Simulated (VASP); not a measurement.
Here is a VASP 6.6.1 calculation.

INCAR

```
SYSTEM = PbO
ALGO = Normal ; EDIFF = 1E-8
ENCUT = 520 ; ISIF = 2
ISMEAR = 0 ; LASPH = .True.
LCALCEPS = .True. ; LCHARG = .False.
LMIXTAU = .True. ; LREAL = .False.
LWAVE = .False. ; METAGGA = R2SCAN
NELM = 60 ; PREC = Accurate
SIGMA = 0.01
```

File KPOINTS:

```
k-points
0
Gamma
  6 6 4
  0 0 0
```

Contents of POSCAR:

```
PbO
1.0
    3.9784492919      0.0000000000      0.0000000000
    0.0000000000      3.9784492919      0.0000000000
    0.0000000000      0.0000000000      5.0093266658
Pb O
2 2
Direct
    0.0000000000      0.5000000000      0.2364092148
    0.5000000000      0.0000000000      0.7635907852
    0.5000000000      0.5000000000      0.0000000000
    0.0000000000      0.0000000000      0.0000000000
```

Potentials or basis: VASP PAW PBE potentials, release 64 (Pb_d, O).

Launch:

```console
$ cat potpaw_PBE.64/Pb_d/POTCAR potpaw_PBE.64/O/POTCAR > POTCAR
$ mpirun -np 1 vasp_std > vasp.out
```

Question: What does it give for the electronic dielectric tensor (diagonal)?

Answer: 6.21, 6.21, 5.68.

Question: What does it give for the Born charges (mean of the diagonal)?

Answer: Pb +2.91; O -2.91 e.

Question: What does it give for the band gap on the k mesh?

Answer: 1.53 eV (least direct gap 2.69 eV).

Born effective charge tensors (e):
atom 1, Pb
```
3.19 0.00 0.00
0.00 3.19 0.00
0.00 0.00 2.34
```
atom 2, Pb
```
3.19 0.00 0.00
0.00 3.19 0.00
0.00 0.00 2.34
```
atom 3, O
```
-3.19  0.00  0.00
 0.00 -3.19  0.00
 0.00  0.00 -2.34
```
atom 4, O
```
-3.19  0.00  0.00
 0.00 -3.19  0.00
 0.00  0.00 -2.34
```

Caveat: spin-orbit coupling is left out, which moves the levels of the heavy elements. A k mesh can miss the band edges.

The VASP run behind this (4 atoms in its input) took 81 min of wall time on one MPI rank of virtual AMD Turin. The host was shared with other jobs.

A second look at the settings:

There is a warning in the output of the VASP run above:

```
One or more components of EFIELD_PEAD are too large for comfort. In
all probability, you are too near to the onset of Zener tunneling.
Possible SOLUTIONS:
) Choose a smaller electric field.
) Use a less dense grid of k-points.
```

The finite field is too strong for this gap and k mesh. Near the onset of Zener tunnelling the polarised state is no longer stable, and the response needn't be linear. A weaker field also needs a tight EDIFF, as the signal shrinks with it.

So the calculation was run again with this line in the INCAR, and nothing else changed:

```
EFIELD_PEAD = 0.002 0.002 0.002
```

The warning no longer appears.

|  | first run | second run |
| --- | --- | --- |
| electronic dielectric constant, mean of the diagonal | 6.03 | 6.14 |
| largest Born charge in size, mean of the diagonal (e) | 2.91 | 2.95 |

With the change the largest Born charge rises by 0.04 e and the dielectric constant rises by 0.11 (1.8 %). The weaker field's signal is nearer the noise of the electronic convergence, so the difference is a guide to the uncertainty rather than a correction.

Both runs used VASP 6.6.1, the later one in a build with local bug fixes that don't change this comparison. The second took 42 min on one core of an Intel Xeon Platinum 8375C, on a shared host.
